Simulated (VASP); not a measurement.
# Te2Mo (P6_3/mmc) in VASP: notebook, part 2 of 2

VASP 6.6.1. The steps go on from the part before.

### Step 4. EvGW0 quasiparticle levels, PBE

POSCAR

```
Te2Mo
1.0
    3.5182000000      0.0000000000      0.0000000000
   -1.7591000000      3.0468505756      0.0000000000
    0.0000000000      0.0000000000     13.9736000000
Te Mo
4 2
Direct
    0.6666666667      0.3333333333      0.3790000000
    0.3333333333      0.6666666667      0.8790000000
    0.6666666667      0.3333333333      0.1210000000
    0.3333333333      0.6666666667      0.6210000000
    0.6666666667      0.3333333333      0.7500000000
    0.3333333333      0.6666666667      0.2500000000
```

INCAR.step1

```
PREC     = Accurate       # precision mode
ENCUT    = 500            # plane-wave cutoff, eV
EDIFF    = 1E-8           # SCF threshold, eV
ISMEAR   = 0              # smearing method
SIGMA    = 0.01           # smearing width, eV
LREAL    = F              # projectors in reciprocal space
LASPH    = T              # aspherical terms in the spheres
NELM     = 80             # most SCF steps
ALGO     = Normal         # electronic algorithm
LWAVE    = T              # write WAVECAR
LCHARG   = F              # write CHGCAR
GGA      = PE             # functional
KPAR     = 4
```

INCAR.step2

```
PREC     = Accurate       # precision mode
ENCUT    = 500            # plane-wave cutoff, eV
EDIFF    = 1E-8           # SCF threshold, eV
ISMEAR   = 0              # smearing method
SIGMA    = 0.01           # smearing width, eV
LREAL    = F              # projectors in reciprocal space
LASPH    = T              # aspherical terms in the spheres
NELM     = 1              # most SCF steps
ALGO     = Exact          # electronic algorithm
LWAVE    = T              # write WAVECAR
LCHARG   = F              # write CHGCAR
GGA      = PE             # functional
NBANDS   = 446            # bands
LOPTICS  = T              # frequency-dependent dielectric function
ISTART   = 1            
KPAR     = 4
```

INCAR.step3

```
PREC     = Accurate       # precision mode
ENCUT    = 500            # plane-wave cutoff, eV
EDIFF    = 1E-8           # SCF threshold, eV
ISMEAR   = 0              # smearing method
SIGMA    = 0.01           # smearing width, eV
LREAL    = F              # projectors in reciprocal space
LASPH    = T              # aspherical terms in the spheres
ALGO     = EVGW0          # electronic algorithm
LWAVE    = F              # write WAVECAR
LCHARG   = F              # write CHGCAR
GGA      = PE             # functional
NELMGW   = 4            
NBANDS   = 446            # bands
ENCUTGW  = 120            # cutoff of the response function
NOMEGA   = 50             # frequency points
PRECFOCK = Fast         
ISTART   = 1            
NBANDSGW = 34           
KPAR     = 4
```

KPOINTS

```
Automatic mesh
0
Gamma
  4 4 1
```

Potentials or basis: VASP PAW PBE potentials, release 64 (Te_GW, Mo_sv_GW).

The run is started by

```console
$ cat potpaw_PBE.64/Te_GW/POTCAR potpaw_PBE.64/Mo_sv_GW/POTCAR > POTCAR
$ cp INCAR.step1 INCAR
$ mpirun -np 4 vasp_std > vasp.out
$ cp INCAR.step2 INCAR
$ mpirun -np 4 vasp_std > vasp.out
$ cp INCAR.step3 INCAR
$ mpirun -np 4 vasp_std > vasp.out
```

OUTCAR:

```text
PREC = Accurate
   ENCUT = 500
   EDIFF = 1E-8
   ISMEAR = 0
   LREAL = F
   LASPH = T
   GGA = PE
   NELMGW = 4
   ENCUTGW = 120
   PRECFOCK = Fast
   ISTART = 1

 ion  position               nearest neighbor table
   1  0.667  0.333  0.379-   6 2.72   6 2.72   6 2.72   3 3.61
   2  0.333  0.667  0.879-   5 2.72   5 2.72   5 2.72   4 3.61
   3  0.667  0.333  0.121-   6 2.72   6 2.72   6 2.72   1 3.61
   4  0.333  0.667  0.621-   5 2.72   5 2.72   5 2.72   2 3.61
   5  0.667  0.333  0.750-   2 2.72   4 2.72   2 2.72   4 2.72   2 2.72   4 2.72
   6  0.333  0.667  0.250-   1 2.72   3 2.72   1 2.72   3 2.72   1 2.72   3 2.72

  LATTYP: Found a hexagonal cell.
 ALAT       =     3.5182000000
 C/A-ratio  =     3.9718037633

  Lattice vectors:

 A1 = (   3.5182000000,   0.0000000000,   0.0000000000)
 A2 = (  -1.7591000000,   3.0468505756,   0.0000000000)
 A3 = (   0.0000000000,   0.0000000000,  13.9736000000)

Analysis of symmetry for initial positions (statically):
=====================================================================
 Subroutine PRICEL returns:
 Original cell was already a primitive cell.

 Routine SETGRP: Setting up the symmetry group for a
 hexagonal supercell.

 Subroutine GETGRP returns: Found 24 space group operations
 (whereof 12 operations were pure point group operations)
 out of a pool of 24 trial point group operations.

The static configuration has the point symmetry D_3d.
 The point group associated with its full space group is D_6h.

Analysis of symmetry for dynamics (positions and initial velocities):
=====================================================================
 Subroutine PRICEL returns:
 Original cell was already a primitive cell.

 Routine SETGRP: Setting up the symmetry group for a
 hexagonal supercell.

 Subroutine GETGRP returns: Found 24 space group operations
 (whereof 12 operations were pure point group operations)
 out of a pool of 24 trial point group operations.

The dynamic configuration has the point symmetry D_3d.
 The point group associated with its full space group is D_6h.

 Subroutine INISYM returns: Found 24 space group operations
 (whereof 12 operations are pure point group operations),
 and found     1 'primitive' translations

----------------------------------------------------------------------------------------

                                     Primitive cell

  volume of cell :     149.7890

  direct lattice vectors                    reciprocal lattice vectors
     3.518200000  0.000000000  0.000000000     0.284236257  0.164103880  0.000000000
    -1.759100000  3.046850576  0.000000000     0.000000000  0.328207759  0.000000000
     0.000000000  0.000000000 13.973600000     0.000000000  0.000000000  0.071563520

  length of vectors
     3.518200000  3.518200000 13.973600000     0.328207759  0.328207759  0.071563520

  position of ions in fractional coordinates (direct lattice)
     0.666666667  0.333333333  0.379000000
     0.333333333  0.666666667  0.879000000
     0.666666667  0.333333333  0.121000000
     0.333333333  0.666666667  0.621000000
     0.666666667  0.333333333  0.750000000
     0.333333333  0.666666667  0.250000000

  ion indices of the primitive-cell ions
   primitive index   ion index
                 1           1
                 2           2
                 3           3
                 4           4
                 5           5
                 6           6

----------------------------------------------------------------------------------------

 KPOINTS: Automatic mesh

Automatic generation of k-mesh.
 Grid dimensions read from file:
 generate k-points for:    4    4    1

 Generating k-lattice:

  Cartesian coordinates                     Fractional coordinates (reciprocal lattice)
     0.071059064  0.041025970  0.000000000     0.250000000  0.000000000  0.000000000
     0.000000000  0.082051940  0.000000000     0.000000000  0.250000000  0.000000000
     0.000000000  0.000000000  0.071563520     0.000000000  0.000000000  1.000000000

  Length of vectors
     0.082051940  0.082051940  0.071563520

  Shift w.r.t. Gamma in fractional coordinates (k-lattice)
     0.000000000  0.000000000  0.000000000

 Subroutine IBZKPT returns following result:
 ===========================================

 Found      4 irreducible k-points:

 Following reciprocal coordinates:
            Coordinates               Weight
  0.000000  0.000000  0.000000      1.000000
  0.250000  0.000000  0.000000      6.000000
  0.500000  0.000000  0.000000      3.000000
  0.250000  0.250000  0.000000      6.000000
   k-points           NKPTS =      4   k-points in BZ     NKDIM =     16   number of bands    NBANDS=    446
   number of dos      NEDOS =    301   number of ions     NIONS =      6
   total plane-waves  NPLWV =  84672
   dimension x,y,z NGX =    28 NGY =   28 NGZ =  108
   dimension x,y,z NGXF=    56 NGYF=   56 NGZF=  216
   ions per type =               4   2
   NGX,Y,Z   is equivalent  to a cutoff of  13.23, 13.23, 12.85 a.u.
   NGXF,Y,Z  is equivalent  to a cutoff of  26.46, 26.46, 25.70 a.u.
 SYSTEM =  unknown system
   PREC   = accura    normal or accurate (medium, high low for compatibility)
   ISTART =      1    job   : 0-new  1-cont  2-samecut
   ICHARG =      0    charge: 1-file 2-atom 10-const
   ISPIN  =      1    spin polarized calculation?
   LNONCOLLINEAR =      F non collinear calculations
   LSORBIT =      F    spin-orbit coupling
   LASPH  =      T    aspherical Exc in radial PAW
   ENCUT  =  500.0 eV  36.75 Ry    6.06 a.u.   6.41  6.41 25.48*2*pi/ulx,y,z
   NELM   =     60;   NELMIN=  2; NELMDL=  0     # of ELM steps
   EDIFF  = 0.1E-07   stopping-criterion for ELM
   LREAL  =      F    real-space projection
   EDIFFG = 0.1E-06   stopping-criterion for IOM
   NSW    =      0    number of steps for IOM
   IBRION =     -1    ionic relax: 0-MD 1-quasi-New 2-CG
   NFREE  =      0    steps in history (QN), initial steepest desc. (CG)
   ISIF   =      0    stress and relaxation
   ISYM   =      3    0-nonsym 1-usesym 2-fastsym
   POTIM  = 0.5000    time-step for ionic-motion
   TEBEG  =    0.0;   TEEND  =   0.0 temperature during run
   PSTRESS=    0.0 pullay stress
   NELECT =      52.0000    total number of electrons
   NUPDOWN=      -1.0000    fix difference up-down
   EMIN   =  10.00;   EMAX   =-10.00  energy-range for DOS
   EFERMI =   0.00;   METHOD = LEGACY
   ISMEAR =     0;   SIGMA  =   0.01  broadening in eV -4-tet -1-fermi 0-gaus
   EFERMI_NEDOS =   21; number of points for ismear=-14 and -15
   IALGO  =     38    algorithm
   IMIX   =      4    mixing-type and parameters
     AMIX     =   0.40;   BMIX     =  1.00
     AMIX_MAG =   1.60;   BMIX_MAG =  1.00
  volume/ion in A,a.u.               =      24.96       168.47
  Fermi-wavevector in a.u.,A,eV,Ry     =   1.150578  2.174277 18.011787  1.323829
  Thomas-Fermi vector in A             =   2.287241
   LORBIT       =      0    0 simple, 1 ext, 2 COOP (PROOUT), +10 PAW based schemes
   GGA     = PE    functional components
   LHFCALC =     T    Hartree Fock is set to
   PRECFOCK=fast      Normal, Fast or Accurate (Low or Medium for compatibility)
   ENCUT4O =  -1.0   cutoff for four orbital integrals eV
   NKREDX  =     1    reduce k-point grid by
   NKREDY  =     1    reduce k-point grid by
   NKREDZ  =     1    reduce k-point grid by
   AEXX    =    1.0000 exact exchange contribution
   HFSCREEN=    0.0000 screening length (either q_TF or 0.3 A-1)
   HFSCREENC=   0.0000 screening length for correlation (either q_TF or 0.3 A-1)
   ENCUTFOCK=  -1.0 apply spherical cutoff to Coloumb kernel
   IVDW    =     0    specifies the selected vdW correction
   LEPSILON=     F    determine dielectric tensor
   LRPA    =     F    only Hartree local field effects (RPA)
   LRPAFORCE           =     F    calculate RPA forces
   ENCUTGW             = 120.0    cutoff for response function in eV
   ENCUTGWSOFT         =  96.0    soft cutoff for Coulomb kernel in GW response function in eV
   ENCUTLF             =  -1.0    cutoff for local field effects
   NELMGW              =     4    number of iterations in solving QP/BSE equation
   NELMHF              =     1    number of iterations in the inner HF iteration
   NKREDLFX            =     1    NKREDLFY  =   1   NKREDLFZ  =   1
 non-spin polarized calculation
 Gauss-broadening in eV      SIGMA  =   0.01
  energy-cutoff  :      500.00
  volume of cell :      149.79
 maximum number of plane-waves:      3827
 NGX is ok and might be reduce to    28
  NGX = 14; NGY = 14; NGZ = 56
   NGX = 13   NGY = 13   NGZ = 51
 maximum number of plane-waves:       461
 NGX is ok and might be reduce to    14

 QP shifts <psi_nk| G(iteration)W_0 |psi_nk>: iteration 1
 for sc-GW calculations column KS-energies equals QP-energies in previous step
 and V_xc(KS)=  KS-energies - (<T + V_ion + V_H > + <T+V_H+V_ion>^1  + <V_x>^1)

 k-point   1 :       0.0000    0.0000    0.0000
  band No.  KS-energies  QP-energies   sigma(KS)   V_xc(KS)     V^pw_x(r,r')   Z            occupation Imag(sigma)

      1     -52.6936     -53.1910     -24.2743     -23.4430     -39.1789       0.5983       2.0000       2.4179
      2     -52.6936     -53.1910     -24.2743     -23.4430     -39.1789       0.5983       2.0000       2.4179
      3     -26.8532     -27.0999     -22.7347     -22.3409     -32.6616       0.6264       2.0000       1.6271
      4     -26.8532     -27.0999     -22.7347     -22.3409     -32.6616       0.6264       2.0000       1.6271
      5     -26.7328     -26.9095     -22.7365     -22.4529     -32.6068       0.6231       2.0000       1.4473
      6     -26.7328     -26.9095     -22.7365     -22.4529     -32.6068       0.6231       2.0000       1.4473
[... 26 lines left out ...]
     33      11.5103      11.8157     -12.7632     -13.1630      -8.5431       0.7639       0.0000      -0.4030
     34      11.5103      11.8157     -12.7632     -13.1630      -8.5431       0.7639       0.0000      -0.4030
[... 544 lines left out ...]
      3     -27.1401     -27.1486     -22.6427      -4.5111     -32.6489       0.6226       2.0000       1.6267
      4     -27.1401     -27.1486     -22.6427      -4.5111     -32.6489       0.6226       2.0000       1.6267
      5     -27.1818     -27.1915     -22.7554      -4.4418     -32.6783       0.6295       2.0000       1.5746
      6     -27.1818     -27.1915     -22.7554      -4.4418     -32.6783       0.6295       2.0000       1.5746
[... 26 lines left out ...]
     33      11.8121      11.8126     -14.5366      26.3494      -9.9312       0.7504       0.0000      -0.3987
     34      13.0540      13.0546     -14.9357      27.9905      -9.9455       0.7569       0.0000      -0.5189
```

Wall time 11 min (4 MPI ranks of AMD EPYC 9R45 (Zen 5), shared host); peak memory 2 GiB.

Results:

| Item | Value |
| --- | --- |
| Band gap on the k mesh, mean-field level | 0.94 eV, indirect (least direct gap 1.36 eV) |
| Quasiparticle gap | 1.36 eV |
| Least direct quasiparticle gap | 1.82 eV |

Quasiparticle gap after each update of the energies (eV): 1.31, 1.36, 1.36, 1.36

Caveat: the k mesh is coarse (spacing up to 0.52 Å⁻¹), so the values aren't converged; screening cutoff and mesh are small and nothing is extrapolated, so the quasiparticle values aren't converged; spin-orbit coupling is left out, which moves the levels of the heavy elements; an odd mesh through Γ misses points on the zone boundary, where band edges often lie; this functional lacks dispersion, which binds the layers, so the pressure and a relaxed spacing across them are unreliable.

### Step 5. For comparison

An earlier run on the cell as given: functional PBEsol; potentials or basis VASP PAW PBE potentials, release 64 (Te, Mo_sv); cutoff 520 eV; k mesh 9 × 9 × 2; occupations fermi-dirac, width 0.05 eV; no spin polarisation.

* Pressure: -1.0 GPa
* Largest force: 0.061 eV/Å
* Band gap on the k mesh: 0.75 eV, indirect (least direct gap 1.04 eV)

### Step 6. Overview

```csv
task,level,potentials or basis,k mesh,cutoff (eV),smearing,ladder,GW scheme,GW iterations,cutoff of the response function,frequency points,mesh quality,gap on the mesh (eV),pressure (GPa),largest force (eV/Å)
Born charges and dielectric tensor,PBE,"VASP PAW PBE potentials, release 64 (Te, Mo_sv)",10 × 10 × 2,520,gaussian 0.02 eV,gaps,-,-,-,-,not flagged,0.70,-,-
band structure,r2SCAN,"VASP PAW PBE potentials, release 64 (Te, Mo_sv)",9 × 9 × 2,520,fermi-dirac 0.05 eV,-,-,-,-,-,not flagged,0.89,2.4,0.05
evGW0 quasiparticle levels,PBE,"VASP PAW PBE potentials, release 64 (Te_GW, Mo_sv_GW)",4 × 4 × 1,500,gaussian 0.01 eV,free,evGW0,4,120,50,coarse,-,-,-
single point,PBEsol,"VASP PAW PBE potentials, release 64 (Te, Mo_sv)",9 × 9 × 2,520,fermi-dirac 0.05 eV,free,-,-,-,-,not flagged,0.75,-1.0,0.06
```

Alike in all rows: no spin polarisation; cell as given.

Caveats: some runs use coarse meshes; spin-orbit coupling is left out, which moves the levels of the heavy elements; this functional lacks dispersion, which binds the layers, so the pressure and a relaxed spacing across them are unreliable (some runs); the PAW data sets were made with another functional, which shifts forces and pressure a little (some runs); an odd mesh through Γ misses points on the zone boundary, where band edges often lie (some runs); screening cutoff and mesh are small and nothing is extrapolated, so the quasiparticle values aren't converged (some runs).

Absolute energies hang on the potentials; compare differences alone.

### Step 7. Comparison with measurements

Step 2. A measured gap of Te2Mo is 0.88 eV (indirect; 300 K; quoted in “Broadband infrared study of pressure-tunable Fano resonance and metallization transition in 2H-MoTe2”, 2022, pmc:9569381); the calculated 0.70 eV misses it by -0.18 eV. Spin-orbit coupling on Mo, Te is left out. The value is that of PBE on a finite k mesh, which can miss the band edges, without temperature or zero-point motion. Semilocal functionals fall short of measured gaps as a rule.

Step 3. A measured gap of Te2Mo is 0.88 eV (indirect; 300 K; quoted in “Broadband infrared study of pressure-tunable Fano resonance and metallization transition in 2H-MoTe2”, 2022, pmc:9569381); the calculated 0.82 eV misses it by -0.06 eV. Spin-orbit coupling on Mo, Te is left out. The value is that of r2SCAN, without temperature or zero-point motion.

A second look at the settings:

There is a warning in the output of one of the VASP runs behind these results (Te2Mo, GW on PBE, 4×4×1 mesh):

```
Automatic setting of frequency mesh for GW failed. Frequency mesh
properly not suitable for determining QP energies. Consider
increasing number of kpoints.
```

The frequency grid, with NOMEGA = 50 and OMEGAMAX left to VASP, is too coarse for a Kohn–Sham gap of 0.94 eV. By default VASP stretches the grid to reach the deepest valence level, and Mo_sv_GW holds deep semicore states, so few points are left for the transitions near the gap. The warning speaks of k-points, but it appears when OMEGAMAX/NOMEGA is more than about half the Kohn–Sham gap, and a denser frequency grid ends it on the same k mesh.

So the calculation was run again with these lines in the INCAR, and nothing else changed:

```
NOMEGA = 96
OMEGAMAX = 30
```

The warning no longer appears. A third run, with NOMEGA = 192, tests whether that is enough.

|  | first run | second run | third run |
| --- | --- | --- | --- |
| quasiparticle gap (eV) | 1.36 | 1.24 | 1.22 |
| least direct quasiparticle gap (eV) | 1.82 | 1.68 | 1.67 |

The coarse grid made the gap 0.12 eV wider than the second run's. Refining further moves it by only 0.02 eV, so about 1.22 eV is the value to keep from these settings. The k mesh, the bands and the response cutoff are unchanged, so this says nothing about their convergence.

All runs used VASP 6.6.1, the later ones in a build with local bug fixes that don't change this comparison. The second took 61 min on one core of an Intel Xeon Platinum 8375C, on a shared host.
